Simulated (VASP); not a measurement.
# Vacuum and the quasiparticle gap of a sheet of SnSe2, part 5 of 5

Wanted: the quasiparticle gap of a sheet of SnSe2, and how far the repeats disturb it.

VASP 6.6.1, plane waves and PAW; the level of theory is named at each step.

So far, quasiparticle gap on the mesh (eV): step 5 (G0W0, box 11 Å, bands in the sums 280) 1.62; step 8 (G0W0, box 12.5 Å, bands in the sums 312, height 12.5) 1.67; step 11 (G0W0, box 14 Å, bands in the sums 352, height 14) 1.73.

## (14) G0W0, box 18 Å, bands in the sums 456, height 18

This step: G0W0 on PBE; plane waves and PAW (Sn_d_GW, Se_GW) (VASP 6.6.1).

The input, INCAR:

```
SYSTEM = SnSe2
PREC = Accurate
ENCUT = 300
ISMEAR = 0
SIGMA = 0.01
LREAL = .FALSE.
GGA = PE
NBANDS = 456
ALGO = EVGW0
NELMGW = 1
ENCUTGW = 90
NOMEGA = 48
PRECFOCK = Fast
NBANDSGW = 24
LWAVE = .FALSE.
LCHARG = .FALSE.
```

The input, POSCAR:

```
SnSe2
1.0
    3.8545658600      0.0000000000      0.0000000000
   -1.9272829300      3.3381519553      0.0000000000
    0.0000000000      0.0000000000     18.0000000000
Sn Se
1 2
Direct
    0.0000000000      0.0000000000      0.5000000000
    0.3333333333      0.6666666667      0.5889519149
    0.6666666667      0.3333333333      0.4110480851
```

The input, KPOINTS:

```
Automatic mesh
0
Gamma
9 9 1
0 0 0
```

Potentials, in the order of the species: Sn_d_GW and Se_GW (PBE family, release 64).

Launch:

```console
$ mpirun -np 8 vasp_std
```

The program printed:

```text
[banner, memory and clock lines left out]
running    8 mpi-ranks, on    1 nodes
[...]
[... a notice as in an earlier step ...]

 [... a notice as in an earlier step ...]

 LDA part: xc-table for (Slater+PW92), standard interpolation
 found WAVECAR, reading the header
 POSCAR, INCAR and KPOINTS ok, starting setup
[...]
reading WAVECAR
 the WAVECAR file was read successfully
 initial charge from wavefunction
 available memory per node:    113.90 GB, setting MAXMEM to    116637

 The Fermi energy was updated, please check that it is located mid-gap
 values below the HOMO (VB) or above the LUMO (CB) will cause erroneous energies
 E-fermi :  -2.5218

 calculate exact exchange contribution
 the WAVEDER file was read successfully
energies w=
    0.000    0.000    0.349    0.000    0.696    0.000    1.040    0.000
    1.380    0.000    1.716    0.000    2.045    0.000    2.369    0.000
    2.687    0.000    2.999    0.000    3.305    0.000    3.607    0.000
[...]
total number of BLAS operations      24009.23 Gflops
NQ=   8    0.3333    0.1111    0.0000,
|.........|.........|.........|.........|.........|.........|.........|.........
 performed      18160000 updates of chi_q(r,r)
 total number of BLAS operations      28392.76 Gflops
NQ=   9    0.4444    0.1111    0.0000,
|.........|.........|.........|.........|.........|.........|.........|.........
 performed      20471000 updates of chi_q(r,r)
 total number of BLAS operations      32323.39 Gflops
NQ=  10    0.2222    0.2222    0.0000,
|.........|.........|.........|.........|.........|.........|.........|.........
 performed      22782000 updates of chi_q(r,r)
 total number of BLAS operations      36085.33 Gflops
NQ=  11    0.3333    0.2222    0.0000,
|.........|.........|.........|.........|.........|.........|.........|.........
 performed      25487000 updates of chi_q(r,r)
 total number of BLAS operations      40606.30 Gflops
NQ=  12    0.3333    0.3333    0.0000,
|.........|.........|.........|.........|.........|.........|.........|.........
 performed      26923000 updates of chi_q(r,r)
 total number of BLAS operations      43220.85 Gflops
 resolving degeneracies of screened two electron integrals

 calculate QP shifts <psi_nk| G(iteration)W_0 |psi_nk>: iteration 1
 entering main loop
```

Wall time 6.6 min (8 MPI ranks of Intel Xeon 6975P-C (Granite Rapids), shared host); peak memory 5.4 GiB; 43 min of CPU time.

From OUTCAR (step 14):

```text
 QP shifts <psi_nk| G(iteration)W_0 |psi_nk>: iteration 1
 for sc-GW calculations column KS-energies equals QP-energies in previous step
 and V_xc(KS)=  KS-energies - (<T + V_ion + V_H > + <T+V_H+V_ion>^1  + <V_x>^1)
 k-point   1 :       0.0000    0.0000    0.0000
  band No.  KS-energies  QP-energies   sigma(KS)   V_xc(KS)     V^pw_x(r,r')   Z            occupation Imag(sigma)
    ...
     10      -3.3921      -3.9616     -12.8946     -12.1078     -14.2532       0.7239       2.0000       0.1582
     11      -3.3921      -3.9616     -12.8946     -12.1078     -14.2532       0.7239       2.0000       0.1582
     12      -3.0094      -3.5317     -12.9147     -12.1911     -14.1048       0.7218       2.0000       0.1273
     13      -3.0094      -3.5317     -12.9147     -12.1911     -14.1048       0.7218       2.0000       0.1273
     14      -1.4216      -0.9468     -10.3111     -10.9323      -7.8398       0.7642       0.0000       0.0599
     15       0.1288       0.5880      -9.2709      -9.8606      -5.8724       0.7789       0.0000       0.0095
     16       1.6407       2.2061     -10.0691     -10.8155      -6.1448       0.7575       0.0000      -0.0210
     17       1.6407       2.2061     -10.0691     -10.8155      -6.1448       0.7575       0.0000      -0.0210
    ...

[... 1 part as in an earlier step ...]

[... 2 further parts left out ...]
[key lines of the parts left out:]
E-fermi :  -2.5218
```

The gap is now 1.780 eV, +159 meV against the lowest cell. Of the change against the lowest cell, +0 meV is already in the starting gap. The sheet keeps a typed, unrelaxed lattice constant, and the Coulomb interaction between its repeats isn't cut. Spin-orbit coupling is left out.

## (15) Ground state with more vacuum, box 23 Å, height 23

This step: PBE; plane waves and PAW (Sn_d_GW, Se_GW) (VASP 6.6.1).

The cell is made 23 Å high around the same sheet, and the chain is run again; the band count grows with the volume, so that the sums reach the same energy.

The input, INCAR:

```
SYSTEM = SnSe2
PREC = Accurate
ENCUT = 300
EDIFF = 1E-08
NELM = 100
ISMEAR = 0
SIGMA = 0.01
LREAL = .FALSE.
ALGO = Normal
GGA = PE
NBANDS = 19
LORBIT = 11
LWAVE = .TRUE.
LCHARG = .FALSE.
KPAR = 8
```

The input, POSCAR:

```
SnSe2
1.0
    3.8545658600      0.0000000000      0.0000000000
   -1.9272829300      3.3381519553      0.0000000000
    0.0000000000      0.0000000000     23.0000000000
Sn Se
1 2
Direct
    0.0000000000      0.0000000000      0.5000000000
    0.3333333333      0.6666666667      0.5696145421
    0.6666666667      0.3333333333      0.4303854579
```

KPOINTS is that of step 14.

Launch:

```console
$ mpirun -np 8 vasp_std
```

The program printed:

```text
[... set-up lines as in an earlier step ...]
 entering main loop
       N       E                     dE             d eps       ncg     rms          rms(c)
DAV:   1     0.220300461331E+03    0.22030E+03   -0.78198E+03   564   0.190E+03
DAV:   2     0.266399084991E+02   -0.19366E+03   -0.18864E+03   784   0.493E+02
DAV:   3    -0.684511866283E+01   -0.33485E+02   -0.33154E+02   652   0.151E+02
DAV:   4    -0.117178317356E+02   -0.48727E+01   -0.48694E+01   786   0.459E+01
[...]
DAV:  22    -0.118421000849E+02   -0.46915E-07   -0.53413E-10   504   0.870E-04    0.172E-05
DAV:  23    -0.118421001214E+02   -0.36431E-07   -0.23995E-10   475   0.328E-04    0.109E-05
DAV:  24    -0.118421001275E+02   -0.61036E-08   -0.10568E-10   450   0.214E-04
   1 F= -.11842100E+02 E0= -.11842100E+02  d E =-.874294E-17
 writing wavefunctions
```

The job ended after 12 s (8 MPI ranks; peak memory 2.6 GiB; 74 s of CPU time).

Parts of OUTCAR (step 15):

```text
  Total        0.0499742      0.0499742     -0.1850836      0.0000000      0.0000000     -0.0000000
  in kB        0.2705499      0.2705499     -1.0020030      0.0000000      0.0000000     -0.0000000
  external PRESSURE =      -0.1536344 kB  Pullay stress =       0.0000000 kB

 POSITION                                       TOTAL-FORCE (eV/Angst)
 -----------------------------------------------------------------------------------
      0.00000      0.00000     11.50000         0.000000      0.000000      0.000000
     -0.00000      2.22543     13.10113         0.000000     -0.000000     -0.006550
      1.92728      1.11272      9.89887        -0.000000      0.000000      0.006550
 -----------------------------------------------------------------------------------
    total drift:                                0.000000     -0.000000      0.000000

  FREE ENERGIE OF THE ION-ELECTRON SYSTEM (eV)
  ---------------------------------------------------
  free  energy   TOTEN  =       -11.8421001275 eV

  energy  without entropy=      -11.8421001275  energy(sigma->0) =      -11.84210013

[... 1 part as in an earlier step ...]

[... 2 further parts left out ...]
[key lines of the parts left out:]
E-fermi :  -3.5459
```

## (16) Empty bands, box 23 Å, height 23

The empty bands are made again, for the run that follows.

The input, INCAR:

```
SYSTEM = SnSe2
PREC = Accurate
ENCUT = 300
ISMEAR = 0
SIGMA = 0.01
LREAL = .FALSE.
GGA = PE
NBANDS = 576
ALGO = Exact
NELM = 1
LWAVE = .TRUE.
LCHARG = .FALSE.
LOPTICS = .TRUE.
NEDOS = 1000
CSHIFT = 0.1
```

POSCAR is that of step 15.

KPOINTS is that of step 15.

Launch:

```console
$ mpirun -np 8 vasp_std
```

The program printed:

```text
[banner, memory and clock lines left out]
running    8 mpi-ranks, on    1 nodes
[...]
[... a notice as in an earlier step ...]

 LDA part: xc-table for (Slater+PW92), standard interpolation
 found WAVECAR, reading the header
  number of bands has changed, file:    19 present:   576
  trying to continue reading WAVECAR, but it might fail
 POSCAR, INCAR and KPOINTS ok, starting setup
[...]
reading WAVECAR
 random initialization beyond band           19
 the WAVECAR file was read successfully
 initial charge from wavefunction
 entering main loop
       N       E                     dE             d eps       ncg     rms          rms(c)
DIA:   1    -0.118421001295E+02   -0.11842E+02    0.00000E+00     0   0.000E+00
   1 F= -.11842100E+02 E0= -.11842100E+02  d E =-.942555E-56
 writing wavefunctions
 optical routines
 imaginary and real dielectric function
 recalculating local potential from charge density
 direction            1
 direction            2
 direction            3
```

It took 2 min on 8 MPI ranks; peak memory 5.5 GiB.

OUTCAR, selected parts (step 16):

```text
  Total        0.0503581      0.0503581     -0.1847076     -0.0000000      0.0000000     -0.0000000
  in kB        0.2726279      0.2726279     -0.9999674     -0.0000000      0.0000000     -0.0000000
  external PRESSURE =      -0.1515705 kB  Pullay stress =       0.0000000 kB

 POSITION                                       TOTAL-FORCE (eV/Angst)
 -----------------------------------------------------------------------------------
      0.00000      0.00000     11.50000        -0.000000      0.000000      0.000000
     -0.00000      2.22543     13.10113         0.000000      0.000000     -0.006549
      1.92728      1.11272      9.89887        -0.000000     -0.000000      0.006549
 -----------------------------------------------------------------------------------
    total drift:                                0.000000      0.000000      0.000000

  FREE ENERGIE OF THE ION-ELECTRON SYSTEM (eV)
  ---------------------------------------------------
  free  energy   TOTEN  =       -11.8421001295 eV

  energy  without entropy=      -11.8421001295  energy(sigma->0) =      -11.84210013

[... 1 part as in an earlier step ...]

[... 2 further parts left out ...]
[key lines of the parts left out:]
E-fermi :  -3.4919
```

WAVECAR now holds 576 bands for 26 electrons.

## (17) G0W0, box 23 Å, bands in the sums 576, height 23

This step: G0W0 on PBE; plane waves and PAW (Sn_d_GW, Se_GW) (VASP 6.6.1).

The input, INCAR:

```
SYSTEM = SnSe2
PREC = Accurate
ENCUT = 300
ISMEAR = 0
SIGMA = 0.01
LREAL = .FALSE.
GGA = PE
NBANDS = 576
ALGO = EVGW0
NELMGW = 1
ENCUTGW = 90
NOMEGA = 48
PRECFOCK = Fast
NBANDSGW = 24
LWAVE = .FALSE.
LCHARG = .FALSE.
```

POSCAR is that of step 16.

KPOINTS is that of step 16.

Launch:

```console
$ mpirun -np 8 vasp_std
```

The program printed:

```text
[banner, memory and clock lines left out]
running    8 mpi-ranks, on    1 nodes
[...]
[... a notice as in an earlier step ...]

 [... a notice as in an earlier step ...]

 LDA part: xc-table for (Slater+PW92), standard interpolation
 found WAVECAR, reading the header
 POSCAR, INCAR and KPOINTS ok, starting setup
[...]
reading WAVECAR
 the WAVECAR file was read successfully
 initial charge from wavefunction
 available memory per node:    121.97 GB, setting MAXMEM to    124894

 The Fermi energy was updated, please check that it is located mid-gap
 values below the HOMO (VB) or above the LUMO (CB) will cause erroneous energies
 E-fermi :  -3.1919

 calculate exact exchange contribution
 the WAVEDER file was read successfully
energies w=
    0.000    0.000    0.349    0.000    0.696    0.000    1.040    0.000
    1.381    0.000    1.716    0.000    2.046    0.000    2.370    0.000
    2.688    0.000    3.000    0.000    3.306    0.000    3.608    0.000
[...]
total number of BLAS operations      49587.68 Gflops
NQ=   8    0.3333    0.1111    0.0000,
|.........|.........|.........|.........|.........|.........|.........|.........
 performed      23002000 updates of chi_q(r,r)
 total number of BLAS operations      58678.78 Gflops
NQ=   9    0.4444    0.1111    0.0000,
|.........|.........|.........|.........|.........|.........|.........|.........
 performed      25929000 updates of chi_q(r,r)
 total number of BLAS operations      66914.41 Gflops
NQ=  10    0.2222    0.2222    0.0000,
|.........|.........|.........|.........|.........|.........|.........|.........
 performed      28856000 updates of chi_q(r,r)
 total number of BLAS operations      74929.32 Gflops
NQ=  11    0.3333    0.2222    0.0000,
|.........|.........|.........|.........|.........|.........|.........|.........
 performed      32281000 updates of chi_q(r,r)
 total number of BLAS operations      84242.73 Gflops
NQ=  12    0.3333    0.3333    0.0000,
|.........|.........|.........|.........|.........|.........|.........|.........
 performed      34102000 updates of chi_q(r,r)
 total number of BLAS operations      89229.86 Gflops
 resolving degeneracies of screened two electron integrals

 calculate QP shifts <psi_nk| G(iteration)W_0 |psi_nk>: iteration 1
 entering main loop
```

Wall time 11 min (8 MPI ranks); peak memory 7.5 GiB.

Parts of OUTCAR (step 17):

```text
 QP shifts <psi_nk| G(iteration)W_0 |psi_nk>: iteration 1
 for sc-GW calculations column KS-energies equals QP-energies in previous step
 and V_xc(KS)=  KS-energies - (<T + V_ion + V_H > + <T+V_H+V_ion>^1  + <V_x>^1)
 k-point   1 :       0.0000    0.0000    0.0000
  band No.  KS-energies  QP-energies   sigma(KS)   V_xc(KS)     V^pw_x(r,r')   Z            occupation Imag(sigma)
    ...
     10      -4.0623      -4.6691     -12.9464     -12.1078     -14.2627       0.7237       2.0000       0.1570
     11      -4.0623      -4.6691     -12.9464     -12.1078     -14.2627       0.7237       2.0000       0.1570
     12      -3.6796      -4.2380     -12.9649     -12.1911     -14.1124       0.7217       2.0000       0.1269
     13      -3.6796      -4.2380     -12.9649     -12.1911     -14.1124       0.7217       2.0000       0.1269
     14      -2.0917      -1.5880     -10.2733     -10.9325      -7.8287       0.7641       0.0000       0.0555
     15      -0.5414      -0.0520      -9.2318      -9.8605      -5.8602       0.7785       0.0000       0.0051
     16       0.9705       1.5637     -10.0325     -10.8155      -6.1429       0.7575       0.0000      -0.0259
     17       0.9705       1.5637     -10.0325     -10.8155      -6.1429       0.7575       0.0000      -0.0259
    ...

[... 1 part as in an earlier step ...]

[... 2 further parts left out ...]
[key lines of the parts left out:]
E-fermi :  -3.1919
```

The gap is now 1.845 eV, +224 meV against the lowest cell. Of the change against the lowest cell, +0 meV is already in the starting gap. The sheet keeps a typed, unrelaxed lattice constant, and the Coulomb interaction between its repeats isn't cut. Spin-orbit coupling is left out.

## (18) Summary

This step: GW series: G0W0 on PBE; plane waves and PAW (VASP 6.6.1).

Derived from the runs above.

Gaps by cell height:

```csv
cell height (Å),bands,Kohn-Sham gap at PBE (eV),quasiparticle gap (eV),direct quasiparticle gap (eV),cost (core minutes)
11,280,0.8205,1.621,1.976,26.91
12.5,312,0.8201,1.673,2.028,32.13
14,352,0.8201,1.727,2.082,40.15
18,456,0.8201,1.78,2.134,61.08
23,576,0.8201,1.845,2.198,100.3
```

## (19) Summary of results

| Property | Result |
| --- | --- |
| G0W0 on PBE, 280 bands, ENCUTGW 90 eV, NOMEGA 48, mesh 9×9×1 | 0.821 → 1.621 eV |

**Reading.** G0W0 gives a quasiparticle gap of 1.621 eV on the mesh in the lowest cell, 0.80 eV over the PBE gap on the same mesh. On mesh and path the starting valence top lies at (0.136, 0) and the conduction bottom at (0.5, 0), so the starting gap is indirect. The GW mesh misses an edge: at the starting level the gap along the path is 0.06 eV smaller, and with that offset the quasiparticle gap would be about 1.56 eV. From a height of 11 to 23 Å the starting gap changes by +0 meV and the G0W0 gap by +224 meV: the repeated sheets screen one another through the long-range Coulomb interaction, which isn't cut here. A line against one over the height, fitted to all points, misses them by up to 12 meV and gives 2.04 eV at infinite height. Fitted without the tallest cell, the line predicts 1.841 eV for it, against 1.845 eV computed. The in-plane mesh is fixed, and for a sheet its error grows with the height, so the extrapolated value isn't the converged gap of the free sheet. Bands, response cutoff and mesh weren't tested for convergence. In Sn_d_GW the d shell is in the valence without all the semicore s and p states of the same shell; those stay frozen in the core, and how far that moves the GW gap wasn't tested here. Spin-orbit coupling is left out; with Sn and Se in the cell it can split or shift band edges, by an amount that depends on which atoms form them and isn't tested here. Not tabulated here, as repeats of values shown or as unfit to read for their mesh, reference level or band range: pressures of a box with vacuum or a charge (ground state, ground state with more vacuum, relaxation); gaps (empty bands, relaxation); eps2 curves (empty bands); eps1 curves and static values (empty bands).

## A fault in the set-up: too few frequencies

The main run discussed here is shown in an earlier part, not in this one.

One setting of the run of G0W0 on PBE for SnSe2 with 352 bands and a gap of 1.727 eV needs a second look, although the log doesn't warn of it: the frequency grid. The input set NOMEGA = 48 and nothing else about the grid, which reaches 122 eV with a spacing of 0.49 eV near 10 eV. Unless CSHIFT is set, fewer frequencies also mean a wider broadening of the response, and a wide broadening shifts the quasiparticle levels.

The cure is more frequencies, with the end of the grid's dense part (OMEGAMAX) set by hand. CSHIFT is fixed as well, or the broadening would change with every grid. After a fresh ground state and empty bands, the GW step runs with these changes:

```diff
-NOMEGA = 48
+NOMEGA = 384
+MAXMEM = 1400
+OMEGAMAX = 30
+CSHIFT = 0.2
```

MAXMEM only caps each rank's memory. Started by `mpirun -np 8 vasp_std`, it gives these band edges in OUTCAR:

```text
 k-point   2 :       0.1111    0.0000    0.0000
  band No.  KS-energies  QP-energies   sigma(KS)   V_xc(KS)     V^pw_x(r,r')   Z            occupation Imag(sigma)
    ...
     13      -2.0509      -2.5254     -12.8753     -12.2223     -14.1319       0.7267       2.0000       0.0162
    ...
 k-point   5 :       0.4444    0.0000    0.0000
  band No.  KS-energies  QP-energies   sigma(KS)   V_xc(KS)     V^pw_x(r,r')   Z            occupation Imag(sigma)
    ...
     14      -1.2308      -0.8423     -10.3433     -10.8583      -7.7864       0.7543       0.0000      -0.0568
```

All runs of the test:

| run | NOMEGA | OMEGAMAX (eV) | CSHIFT (eV) | spacing near 10 eV (eV) | gap (eV) | wall time |
| --- | --- | --- | --- | --- | --- | --- |
| first run | 48 | default | default | 0.49 | 1.727 | 4.5 min |
| the same again | 48 | default | default | 0.49 | 1.727 | 6 min |
| test | 192 | 30 | 0.4 | 0.28 | 1.698 | 6.7 min |
| test | 192 | 30 | 0.2 | 0.28 | 1.682 | 6.6 min |
| rerun | 384 | 30 | 0.2 | 0.14 | 1.683 | 5.8 min |

Doubling the grid from 192 to 384 points moves the gap by 1 meV. Halving the broadening from 0.4 to 0.2 eV moves it by 16 meV. That leaves about 0.02 eV of doubt from the frequency integration. The first run was on 8 MPI ranks of Intel Xeon 6975P-C (Granite Rapids), shared host. The new runs used another build of VASP 6.6.1, on 8 MPI ranks of AMD EPYC (Zen 4) in a virtual machine, shared host.

Each of these GW runs was repeated in this way:

| run | first gap (eV) | rerun (eV) | change (eV) | direct gap (eV) | NOMEGA | last doubling (eV) | wall time, on various hosts |
| --- | --- | --- | --- | --- | --- | --- | --- |
| G0W0 on PBE, 280 bands, third cell vector 11.000 Å | 1.621 | 1.624 | +0.003 | 1.976 → 1.975 | 48 → 384 | +0.002 | 3.1 min (8 ranks) → 5.9 min (8 ranks) |
| G0W0 on PBE, 312 bands, third cell vector 12.500 Å | 1.673 | 1.655 | -0.018 | 2.028 → 2.006 | 48 → 384 | +0.001 | 3.6 min (8 ranks) → 7.6 min (8 ranks) |
| G0W0 on PBE, 352 bands, third cell vector 14.000 Å | 1.727 | 1.683 | -0.044 | 2.082 → 2.033 | 48 → 384 | +0.001 | 4.5 min (8 ranks) → 5.8 min (8 ranks) |
| G0W0 on PBE, 456 bands, third cell vector 18.000 Å (step 14) | 1.780 | 1.742 | -0.038 | 2.134 → 2.091 | 48 → 384 | +0.001 | 6.6 min (8 ranks) → 8.9 min (12 ranks) |
| G0W0 on PBE, 576 bands, third cell vector 23.000 Å (step 17) | 1.845 | 1.807 | -0.038 | 2.198 → 2.155 | 48 → 384 | +0.002 | 11 min (8 ranks) → 40 min (16 ranks) |

The gaps move by -0.04 to 0.00 eV, and the reruns' values replace the first ones. The error isn't the same in every run: differences between these gaps change by up to 0.05 eV, so comparisons between the runs should be read from the reruns too. Anything else that rests on VASP's first quasiparticle levels still carries the first grid's error. Convergence in the bands, the response cutoff and the k mesh is a separate matter, which this test doesn't settle.

[Lines on the potential files, build, host, timing and source positions are cut from VASP's logs without a mark.]

[Logs are printed without paths, hosts, clocks, repeated set-up lines and the standing remarks that a program may print on its own settings, such as how far it seeks lower states.]

[Hosts, paths, dates, database ids (printed as entryN), source tags and the programs' standing remarks are cut or masked in the printed files.]

[Pressures printed for these runs are not shown converged in the cutoff: they can be off by several GPa and have the wrong sign.]
